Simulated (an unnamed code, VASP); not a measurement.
# TiTe2 in two plane-wave programs, part 2 of 2

Wanted: the spread between two codes on one cell, functional and k mesh. The cell is taken from a series of runs on this material, whose earlier steps may have relaxed, scaled, displaced or heated it; both programs get it as it stands.

VASP 6.6.1 and the unnamed code.

So far: The structure; the unnamed code: zone-centre phonons, LDA.

### 3. VASP: zone-centre phonons, LDA

Level of this step: LDA, no spin polarisation; plane waves and PAW (Ti_sv, Te) (VASP).

The same cell, functional (in two slightly different forms), mesh and smearing now go to VASP, with its own data sets.

Lines of VASP's logs that name or quote its potential files are left out.

File INCAR:

```
SYSTEM = TiTe2
PREC = Accurate
ENCUT = 500
EDIFF = 1E-08
NELM = 120
ISMEAR = 1
SIGMA = 0.2
LREAL = .FALSE.
ALGO = Normal
GGA = PW92
NBANDS = 18
LASPH = .TRUE.
LORBIT = 11
LWAVE = .FALSE.
LCHARG = .FALSE.
ISIF = 2
LDIPOL = .TRUE.
IDIPOL = 3
DIPOL = 0.5 0.5 0.323
LVHAR = .TRUE.
IBRION = 8
GGA_COMPAT = .FALSE.
NELMDL = -8
KPAR = 2
```

File POSCAR:

```
TiTe2
1.0
    3.6095116100      0.0000000000      0.0000000000
   -1.8047558050      3.1259287495      0.0000000000
    0.0000000000      0.0000000000     31.0000000000
Ti Te
1 2
Direct
    0.3333333333      0.6666666667      0.3225806452
    0.6666666666      0.3333333334      0.3800517037
    0.6666666666      0.3333333334      0.2651095866
```

File KPOINTS:

```
Automatic mesh
0
Gamma
18 18 1
0 0 0
```

Potentials, in the order of the species: Ti_sv and Te (LDA family, release 64).

The run is started by

```console
> mpirun -np 2 vasp_std
```

Numbers of over 12 decimals in the logs are rounded to 6 here.

The log of the run:

```text
[banner, memory and clock lines left out]
running    2 mpi-ranks, on    1 nodes
 distrk:  each k-point on    1 cores,    2 groups
 distr:  one band on    1 cores,    1 groups

 POSCAR found type information on POSCAR TiTe
 POSCAR found :  2 types and       3 ions
|                                                                             |
|               ----> ADVICE to this user running VASP <----                  |
|                                                                             |
|     You enforced a specific xc type in the INCAR file but a different       |
|     [... a line on the potential file left out ...]
|     I HOPE YOU KNOW WHAT YOU ARE DOING!                                     |
|                                                                             |

 LDA part: xc-table for (Slater(with rela. corr.)+PW92), standard interpolation
 POSCAR, INCAR and KPOINTS ok, starting setup
 FFT: planning ... GRIDC
 FFT: planning ... GRID_SOFT
 FFT: planning ... GRID
 WAVECAR not read
 entering main loop
       N       E                     dE             d eps       ncg     rms          rms(c)
DAV:   1     0.151298102057E+03    0.15130E+03   -0.10101E+04  1636   0.949E+02
DAV:   2     0.124300300127E+00   -0.15117E+03   -0.14856E+03  1774   0.224E+02
DAV:   3    -0.185206131450E+02   -0.18645E+02   -0.18501E+02  2462   0.718E+01
DAV:   4    -0.196235580897E+02   -0.11029E+01   -0.10979E+01  1806   0.170E+01
DAV:   5    -0.197320970010E+02   -0.10854E+00   -0.10845E+00  2068   0.421E+00
DAV:   6    -0.197331100932E+02   -0.10131E-02   -0.10130E-02  1828   0.521E-01
DAV:   7    -0.197331461871E+02   -0.36094E-04   -0.36092E-04  2054   0.845E-02
DAV:   8    -0.197331464418E+02   -0.25471E-06   -0.25451E-06  1818   0.832E-03    0.124E+01
DAV:   9    -0.198800833879E+02   -0.14694E+00   -0.32079E+01  1578   0.378E+01    0.144E+01
DAV:  10    -0.182953110108E+02    0.15848E+01   -0.37708E+01  1744   0.367E+01    0.640E+00
DAV:  11    -0.178076808580E+02    0.48763E+00   -0.14613E+00  1562   0.883E+00    0.260E+00
DAV:  12    -0.177245738141E+02    0.83107E-01   -0.70761E-01  1916   0.551E+00    0.117E+00
DAV:  13    -0.177206790558E+02    0.38948E-02   -0.68268E-02  1504   0.233E+00    0.534E-01
DAV:  14    -0.177198233120E+02    0.85574E-03   -0.11448E-02  1470   0.866E-01    0.161E-01
[...]
DAV:  25    -0.177204846980E+02   -0.32131E-05   -0.15534E-07  1486   0.146E-03    0.845E-04
DAV:  26    -0.177204858347E+02   -0.11367E-05   -0.17517E-08  1226   0.697E-04    0.553E-04
DAV:  27    -0.177204869153E+02   -0.10807E-05   -0.17503E-08  1164   0.438E-04    0.138E-04
DAV:  28    -0.177204871369E+02   -0.22154E-06   -0.10391E-09  1248   0.265E-04    0.127E-04
DAV:  29    -0.177204872996E+02   -0.16276E-06   -0.10065E-09  1126   0.237E-04    0.111E-04
DAV:  30    -0.177204873312E+02   -0.31588E-07    0.56920E-10   876   0.862E-05    0.708E-05
DAV:  31    -0.177204873443E+02   -0.13038E-07    0.67123E-10   822   0.688E-05    0.184E-05
DAV:  32    -0.177204873480E+02   -0.37271E-08    0.76821E-10   752   0.315E-05
   1 F= -.17720487E+02 E0= -.17722111E+02  d E =0.487005E-02
 Linear response reoptimize wavefunctions to high precision
DAV:   1    -0.177204873509E+02   -0.29272E-08    0.79948E-10   940   0.184E-05
DAV:   2    -0.177204873509E+02    0.32742E-10    0.80256E-10   764   0.750E-06
 Linear response DOF=           4
 Linear response progress:
  Degree of freedom:   1/  4
       N       E                     dE             d eps       ncg     rms          rms(c)
RMM:   1    -0.708539048192E+00   -0.70854E+00    0.12211E+01  5968   0.123E+02
RMM:   2    -0.674314486273E+00    0.34225E-01   -0.36259E-01  9761   0.469E+00    0.202E-01
RMM:   3    -0.671806682609E+00    0.25078E-02   -0.21377E-02 11200   0.965E-01    0.103E-01
[... 3 lines left out ...]
RMM:   7    -0.674176671027E+00   -0.37842E-05   -0.42869E-05 12350   0.349E-02    0.236E-03
RMM:   8    -0.674116418642E+00    0.60252E-04   -0.19632E-05 14070   0.159E-02    0.139E-03
RMM:   9    -0.674149285743E+00   -0.32867E-04   -0.12126E-05 14072   0.738E-03    0.401E-04
RMM:  10    -0.674155905465E+00   -0.66197E-05   -0.92427E-06 14537   0.380E-03    0.257E-04
RMM:  11    -0.674167131237E+00   -0.11226E-04   -0.25944E-06 13327   0.238E-03    0.884E-05
RMM:  12    -0.674165108522E+00    0.20227E-05   -0.26989E-06 14357   0.134E-03    0.299E-05
RMM:  13    -0.674164833098E+00    0.27542E-06   -0.21579E-06 14627   0.872E-04    0.367E-05
RMM:  14    -0.674165775897E+00   -0.94280E-06   -0.19809E-06 13803   0.590E-04    0.188E-05
[...]
RMM:  18    -0.674166893472E+00   -0.79513E-08   -0.11097E-06 14644   0.223E-04    0.494E-06
RMM:  19    -0.674166714993E+00    0.17848E-06   -0.10078E-06 12848   0.195E-04    0.884E-06
RMM:  20    -0.674166733207E+00   -0.18214E-07   -0.90051E-07 12684   0.165E-04    0.102E-05
RMM:  21    -0.674166839174E+00   -0.10597E-06   -0.76503E-07 11782   0.148E-04    0.102E-05
RMM:  22    -0.674166848816E+00   -0.96422E-08   -0.68783E-07 10106   0.130E-04    0.116E-05
RMM:  23    -0.674166848594E+00    0.22214E-09   -0.69257E-07  8251   0.117E-04    0.129E-05
RMM:  24    -0.674166832684E+00    0.15909E-07   -0.64387E-07  9564   0.108E-04    0.137E-05
RMM:  25    -0.674166870164E+00   -0.37480E-07   -0.55535E-07  9541   0.992E-05    0.135E-05
 first order change of Fermi-energy  -0.22849E-02
 force on displaced ion       1 direction 1 :  -2.812  -0.050   0.000
 Linear response progress:
  Degree of freedom:   2/  4
       N       E                     dE             d eps       ncg     rms          rms(c)
RMM:   1    -0.732818409618E+00   -0.73282E+00    0.22936E+01  1413   0.131E+02
RMM:   2    -0.727335956905E+00    0.54825E-02   -0.42923E-01  2244   0.419E+00    0.491E-01
RMM:   3    -0.706349021979E+00    0.20987E-01   -0.91527E-02  2348   0.128E+00    0.410E-01
RMM:   4    -0.692275916299E+00    0.14073E-01   -0.17455E-02  2276   0.551E-01    0.109E-01
RMM:   5    -0.692475754268E+00   -0.19984E-03   -0.24322E-03  2548   0.214E-01    0.549E-02
RMM:   6    -0.692760595344E+00   -0.28484E-03   -0.60213E-04  2855   0.922E-02    0.414E-02
RMM:   7    -0.693343050267E+00   -0.58245E-03   -0.14451E-04  2592   0.494E-02    0.871E-03
RMM:   8    -0.693399306416E+00   -0.56256E-04   -0.52185E-05  2880   0.234E-02    0.539E-03
RMM:   9    -0.693466660677E+00   -0.67354E-04   -0.24726E-05  2827   0.159E-02    0.476E-03
RMM:  10    -0.693590936004E+00   -0.12428E-03   -0.22497E-05  2641   0.143E-02    0.183E-03
RMM:  11    -0.693622579968E+00   -0.31644E-04   -0.82048E-06  2910   0.773E-03    0.187E-03
RMM:  12    -0.693678924165E+00   -0.56344E-04   -0.69281E-06  2689   0.654E-03    0.733E-04
RMM:  13    -0.693692497374E+00   -0.13573E-04   -0.63208E-06  2860   0.487E-03    0.465E-04
RMM:  14    -0.693698380163E+00   -0.58828E-05   -0.72568E-07  2774   0.377E-03    0.260E-04
[...]
RMM:  30    -0.693684530503E+00    0.45175E-08   -0.28867E-07  2461   0.297E-04    0.348E-05
RMM:  31    -0.693684532409E+00   -0.19062E-08   -0.26988E-07  1924   0.268E-04    0.422E-05
RMM:  32    -0.693684527317E+00    0.50921E-08   -0.24932E-07  2413   0.245E-04    0.454E-05
RMM:  33    -0.693684529419E+00   -0.21024E-08   -0.23083E-07  1469   0.223E-04    0.508E-05
RMM:  34    -0.693684527695E+00    0.17247E-08   -0.21888E-07  1941   0.206E-04    0.541E-05
RMM:  35    -0.693684529698E+00   -0.20036E-08   -0.20748E-07  1044   0.189E-04    0.589E-05
RMM:  36    -0.693684529464E+00    0.23443E-09   -0.19713E-07   957   0.176E-04    0.616E-05
RMM:  37    -0.693684531250E+00   -0.17864E-08   -0.18755E-07   956   0.163E-04    0.645E-05
 first order change of Fermi-energy  -0.50249E-01
 force on displaced ion       1 direction 3 :  -0.000   0.000 -26.513
 Linear response progress:
  Degree of freedom:   3/  4
       N       E                     dE             d eps       ncg     rms          rms(c)
RMM:   1    -0.420977074723E-01   -0.42098E-01    0.48241E-03 14220   0.109E+00
RMM:   2    -0.407827680807E-01    0.13149E-02   -0.36266E-03 12166   0.340E-01    0.854E-02
RMM:   3    -0.409739718505E-01   -0.19120E-03   -0.75622E-04 13681   0.129E-01    0.439E-02
RMM:   4    -0.410584771401E-01   -0.84505E-04   -0.15563E-04 14773   0.526E-02    0.300E-02
RMM:   5    -0.411905271583E-01   -0.13205E-03   -0.48947E-05 12769   0.339E-02    0.347E-03
RMM:   6    -0.411857457190E-01    0.47814E-05   -0.13302E-05 14280   0.168E-02    0.386E-03
RMM:   7    -0.411838661724E-01    0.18795E-05   -0.33468E-06 13932   0.888E-03    0.167E-03
RMM:   8    -0.411830924376E-01    0.77373E-06   -0.63072E-07 15558   0.440E-03    0.602E-04
RMM:   9    -0.411835657942E-01   -0.47336E-06   -0.22038E-06 15751   0.192E-03    0.273E-04
RMM:  10    -0.411835788885E-01   -0.13094E-07    0.10830E-06 16065   0.957E-04    0.136E-04
RMM:  11    -0.411836208347E-01   -0.41946E-07   -0.53481E-07 15869   0.496E-04    0.560E-05
RMM:  12    -0.411836252898E-01   -0.44551E-08    0.47121E-07 16103   0.270E-04    0.159E-05
RMM:  13    -0.411836145266E-01    0.10763E-07   -0.15061E-07 16003   0.142E-04    0.134E-05
RMM:  14    -0.411836205840E-01   -0.60574E-08    0.74292E-08 15924   0.771E-05    0.512E-06
 first order change of Fermi-energy   0.10972E-02
 force on displaced ion       2 direction 1 :  -1.656  -0.012  -0.000
 Linear response progress:
  Degree of freedom:   4/  4
       N       E                     dE             d eps       ncg     rms          rms(c)
RMM:   1    -0.117891084781E+00   -0.11789E+00   -0.92800E-02  2868   0.237E+00
RMM:   2    -0.857848471396E-01    0.32106E-01   -0.20458E-02  2818   0.597E-01    0.287E-01
RMM:   3    -0.824307376517E-01    0.33541E-02   -0.20572E-02  2793   0.512E-01    0.226E-01
[... 16 lines left out ...]
RMM:  20    -0.792505946143E-01    0.24608E-06   -0.15717E-07  3209   0.499E-05    0.105E-05
RMM:  21    -0.792503940846E-01    0.20053E-06   -0.30321E-08  2997   0.394E-05    0.347E-06
RMM:  22    -0.792503936404E-01    0.44422E-09   -0.27430E-08  3260   0.173E-05    0.341E-06
 first order change of Fermi-energy   0.84665E+00
 force on displaced ion       2 direction 3 :   0.000  -0.000  -3.811
 Linear response finished
```

Hardware: 2 MPI ranks of AMD EPYC 7R43 (Zen 3), shared host.

OUTCAR, selected parts (step 3):

```text
ion  position               nearest neighbor table
   1  0.333  0.667  0.323-   2 2.74   2 2.74   2 2.74   3 2.74   3 2.74   3 2.74
   2  0.667  0.333  0.380-   1 2.74   1 2.74   1 2.74   3 3.56
   3  0.667  0.333  0.265-   1 2.74   1 2.74   1 2.74   2 3.56

  LATTYP: Found a hexagonal cell.
 ALAT       =     3.6095116100
 C/A-ratio  =     8.5884195286

 Subroutine GETGRP returns: Found 12 space group operations
 (whereof  6 operations were pure point group operations)

The static configuration has the point symmetry C_3v.
 The point group associated with its full space group is D_3h.

 Found     37 irreducible k-points:

   k-points           NKPTS =     37   k-points in BZ     NKDIM =     37   number of bands    NBANDS=     18

   dimension x,y,z NGX =    28 NGY =   28 NGZ =  240
   dimension x,y,z NGXF=    56 NGYF=   56 NGZF=  480

   ENCUT  =  500.0 eV  36.75 Ry    6.06 a.u.   6.58  6.58 56.52*2*pi/ulx,y,z

   NELECT =      24.0000    total number of electrons

 k-points in reciprocal lattice and weights: Automatic mesh
   0.00000000  0.00000000  0.00000000       0.003
   0.05555556  0.00000000  0.00000000       0.019
   0.11111111  0.00000000  0.00000000       0.019
   0.16666667  0.00000000  0.00000000       0.019
   0.22222222  0.00000000  0.00000000       0.019
   0.27777778  0.00000000  0.00000000       0.019
   0.33333333  0.00000000  0.00000000       0.019
   0.38888889  0.00000000  0.00000000       0.019
   0.44444444  0.00000000  0.00000000       0.019
[...]
0.33333333  0.27777778  0.00000000       0.037
   0.33333333  0.33333333  0.00000000       0.006

 dipolmoment           0.000000      0.000000     -0.000000 electrons x Angstroem

 average (electrostatic) potential at core
       1 -83.6024       2 -97.1764       3 -97.1764

  Total        0.0342989      0.0342989      0.1112068     -0.0000000      0.0000000      0.0000000
  in kB        0.1571094      0.1571094      0.5093927     -0.0000000      0.0000000      0.0000000
  external PRESSURE =       0.2745371 kB  Pullay stress =       0.0000000 kB

  energy-cutoff  :      500.00
  volume of cell :      349.78
      direct lattice vectors                 reciprocal lattice vectors
     3.609511610  0.000000000  0.000000000     0.277045791  0.159952462  0.000000000
    -1.804755805  3.125928749  0.000000000     0.000000000  0.319904924  0.000000000
     0.000000000  0.000000000 31.000000000     0.000000000  0.000000000  0.032258065

 POSITION                                       TOTAL-FORCE (eV/Angst)
 -----------------------------------------------------------------------------------
     -0.00000      2.08395     10.00000         0.000000     -0.000000      0.000000
      1.80476      1.04198     11.78160        -0.000000      0.000000      0.034519
      1.80476      1.04198      8.21840        -0.000000      0.000000     -0.034519
 -----------------------------------------------------------------------------------
    total drift:                                0.000001     -0.000000     -0.000038

 Eigenvectors and eigenvalues of the dynamical matrix
 ----------------------------------------------------

   1 f  =   11.780429 THz    74.018617 2PiTHz  392.952804 cm-1    48.719916 meV
             X         Y         Z           dx          dy          dz
     -0.000000  2.083952 10.000000    -0.000000   -0.000000    0.988318
      1.804756  1.041976 11.781603    -0.000000   -0.000000   -0.107769
      1.804756  1.041976  8.218397     0.000000    0.000000   -0.107769

   2 f  =    4.543401 THz    28.547028 2PiTHz  151.551530 cm-1    18.789986 meV
             X         Y         Z           dx          dy          dz
     -0.000000  2.083952 10.000000    -0.000000   -0.000000   -0.000000
      1.804756  1.041976 11.781603     0.000000    0.000000   -0.707107
      1.804756  1.041976  8.218397     0.000000    0.000000    0.707107

   3 f  =    4.125842 THz    25.923428 2PiTHz  137.623268 cm-1    17.063103 meV
             X         Y         Z           dx          dy          dz
     -0.000000  2.083952 10.000000    -0.918202   -0.000019    0.000000
      1.804756  1.041976 11.781603     0.280094    0.000006    0.000000
      1.804756  1.041976  8.218397     0.280094    0.000006   -0.000000

   4 f  =    4.125842 THz    25.923428 2PiTHz  137.623268 cm-1    17.063103 meV
             X         Y         Z           dx          dy          dz
     -0.000000  2.083952 10.000000    -0.000019    0.918202   -0.000000
      1.804756  1.041976 11.781603     0.000006   -0.280094   -0.000000
      1.804756  1.041976  8.218397     0.000006   -0.280094    0.000000

   5 f  =    1.916261 THz    12.040223 2PiTHz   63.919585 cm-1     7.925015 meV
             X         Y         Z           dx          dy          dz
     -0.000000  2.083952 10.000000     0.000000    0.000000    0.000000
      1.804756  1.041976 11.781603    -0.707107    0.000011   -0.000000
      1.804756  1.041976  8.218397     0.707107   -0.000011   -0.000000

   6 f  =    1.916261 THz    12.040223 2PiTHz   63.919585 cm-1     7.925015 meV
             X         Y         Z           dx          dy          dz
     -0.000000  2.083952 10.000000    -0.000000    0.000000   -0.000000
      1.804756  1.041976 11.781603     0.000011    0.707107   -0.000000
      1.804756  1.041976  8.218397    -0.000011   -0.707107   -0.000000

   7 f/i=    0.006074 THz     0.038163 2PiTHz    0.202603 cm-1     0.025120 meV
             X         Y         Z           dx          dy          dz
     -0.000000  2.083952 10.000000     0.395331    0.024886    0.000000
      1.804756  1.041976 11.781603     0.647984    0.040791   -0.000000
      1.804756  1.041976  8.218397     0.647984    0.040791   -0.000000

   8 f/i=    0.006074 THz     0.038163 2PiTHz    0.202603 cm-1     0.025120 meV
             X         Y         Z           dx          dy          dz
     -0.000000  2.083952 10.000000     0.024886   -0.395331   -0.000000
      1.804756  1.041976 11.781603     0.040791   -0.647984   -0.000000
      1.804756  1.041976  8.218397     0.040791   -0.647984   -0.000000

   9 f/i=    3.080260 THz    19.353842 2PiTHz  102.746403 cm-1    12.738925 meV
             X         Y         Z           dx          dy          dz
     -0.000000  2.083952 10.000000    -0.000000    0.000000   -0.152409
      1.804756  1.041976 11.781603    -0.000000    0.000000   -0.698846
      1.804756  1.041976  8.218397    -0.000000    0.000000   -0.698846

 ELASTIC MODULI CONTR FROM IONIC RELAXATION (kBar)
 Direction    XX          YY          ZZ          XY          YZ          ZX
 --------------------------------------------------------------------------------
 XX        -100.5284     20.1675   -110.8593     -0.0000     -0.0000     -0.0000
 YY          20.1675   -100.5284   -110.8593      0.0000     -0.0000      0.0000
 ZZ        -110.8593   -110.8593   -305.8648      0.0000     -0.0000      0.0000
 XY          -0.0000      0.0000      0.0000    -60.3479      0.0000      0.0000
 YZ          -0.0000     -0.0000     -0.0000      0.0000    -51.4095      0.0000
 ZX          -0.0000      0.0000      0.0000      0.0000      0.0000    -32.8554
 --------------------------------------------------------------------------------

 vacuum level on the upper side and lower side of the slab         2.698         2.698
```

This run has no spin polarisation, so a moment on Ti, if there is one, isn't seen. Energies printed during the response cycles are not total energies of the cell.

### 4. Side by side

Known differences besides the potentials themselves: the unnamed code cuts the interaction across the vacuum, VASP repeats the sheet with a dipole correction (LDIPOL); the data sets hold 44 valence electrons in the unnamed code (on its PAW soft_1 files) and 24 in VASP; the cutoff is 420 eV in the unnamed code and 500 eV in VASP; VASP's log shows a relativistic correction to its local exchange, the unnamed code's none. Total energies have different zeros and are not compared.

Both answers:

| quantity | unnamed code | VASP | difference |
| --- | --- | --- | --- |
| frequency 9 of the sorted lists (cm⁻¹) | 261.0 | 393.0 | -131.9 |

That frequency is where the two lists differ most. Here are all the zone-centre modes by rising frequency (cm⁻¹; imaginary ones negative). Three are rigid translations and should lie at zero:

| program | modes |
| --- | --- |
| unnamed code | 0.0, 0.0, 0.0, 63.9, 63.9, 115.6, 115.6, 151.1, 261.0 |
| VASP | -102.7, -0.2, -0.2, 63.9, 63.9, 137.6, 137.6, 151.6, 393.0 |

Not compared: the zone-centre modes one by one (VASP has an acoustic mode far from zero). Where the cell holds vacuum, a pressure given here is an average over it and none of the material.

### 5. Results

| Item | Value |
| --- | --- |
| difference in frequency 9 of the sorted lists (zone-centre phonons, LDA) | -132 cm⁻¹ |

In words: The difference in frequency 9 of the sorted lists is -132 cm⁻¹ (zone-centre phonons, LDA). The data sets hold unlike numbers of valence electrons (44 in the unnamed code and 24 in VASP), so part of the differences may come from the potentials. What causes the difference of the zone-centre phonons, LDA pair stays open here. How closely two codes agree says nothing of how well the functional describes the real material.

### Rerun: the dipole correction in a response run

The input of VASP's phonon run in step 3 combines linear response (IBRION = 8) with the dipole correction (LDIPOL). VASP doesn't warn of that, but in this version the combination can spoil the modes that move atoms along the normal. The modes show it: a free slab can be moved in any direction at no cost, so three of them must be zero, yet only two lie within 10 cm⁻¹ of zero.

The rerun leaves the dipole correction out. Changes to INCAR:

```diff
-LDIPOL = .TRUE.
-IDIPOL = 3
-DIPOL = 0.5 0.5 0.323
-LVHAR = .TRUE.
-KPAR = 2
+KPAR = 16
```

KPAR shares the k points among the ranks. The runs of the test:

| run | LDIPOL |
| --- | --- |
| first run | on |
| rerun | off |
| finite displacements | on |

The modes in cm⁻¹, with imaginary ones negative and each column sorted, so that a row need not be the same vibration throughout:

| no. | first run | rerun | finite displacements | unnamed code, unchanged |
| --- | --- | --- | --- | --- |
| 1 | -102.7 | -0.2 | -0.6 | 0.0 |
| 2 | -0.2 | -0.2 | -0.6 | 0.0 |
| 3 | -0.2 | 0.0 | -0.1 | 0.0 |
| 4 | 63.9 | 63.9 | 63.9 | 63.9 |
| 5 | 63.9 | 63.9 | 63.9 | 63.9 |
| 6 | 137.6 | 137.5 | 117.1 | 115.6 |
| 7 | 137.6 | 137.5 | 117.1 | 115.6 |
| 8 | 151.6 | 151.6 | 151.5 | 151.1 |
| 9 | 393.0 | 260.8 | 260.9 | 261.0 |

Finite displacements (IBRION = 6) are an independent check, and do work with the dipole correction. Row by row, the rerun and that check differ most at no. 6 (137.5 against 117.1 cm⁻¹) and no. 7 (137.5 against 117.1 cm⁻¹). Where the two methods differ, the frequency stays in doubt. The first run was on 2 MPI ranks of AMD EPYC 7R43 (Zen 3), shared host. The new runs used another build of VASP 6.6.1, on 16 MPI ranks of AMD EPYC (Zen 4) in a virtual machine, shared host.

Row by row, the first run and the rerun differ most at no. 1 (-102.7 against -0.2 cm⁻¹) and no. 9 (393.0 against 260.8 cm⁻¹). Row by row, the rerun and the unnamed code differ most at no. 6 (137.5 against 115.6 cm⁻¹) and no. 7 (137.5 against 115.6 cm⁻¹). The new values replace the first ones. The other numbers above are still those of the first settings.

[Lines on the potential files, build, host, timing and source positions are cut from VASP's logs without a mark.]

[Logs are printed without paths, hosts, clocks, repeated set-up lines and the standing remarks that a program may print on its own settings, such as how far it seeks lower states.]

[Hosts, paths, dates, database ids (printed as entryN), source tags and the programs' standing remarks are cut or masked in the printed files.]

[VASP runs that did not converge can be left out without a line of their own.]
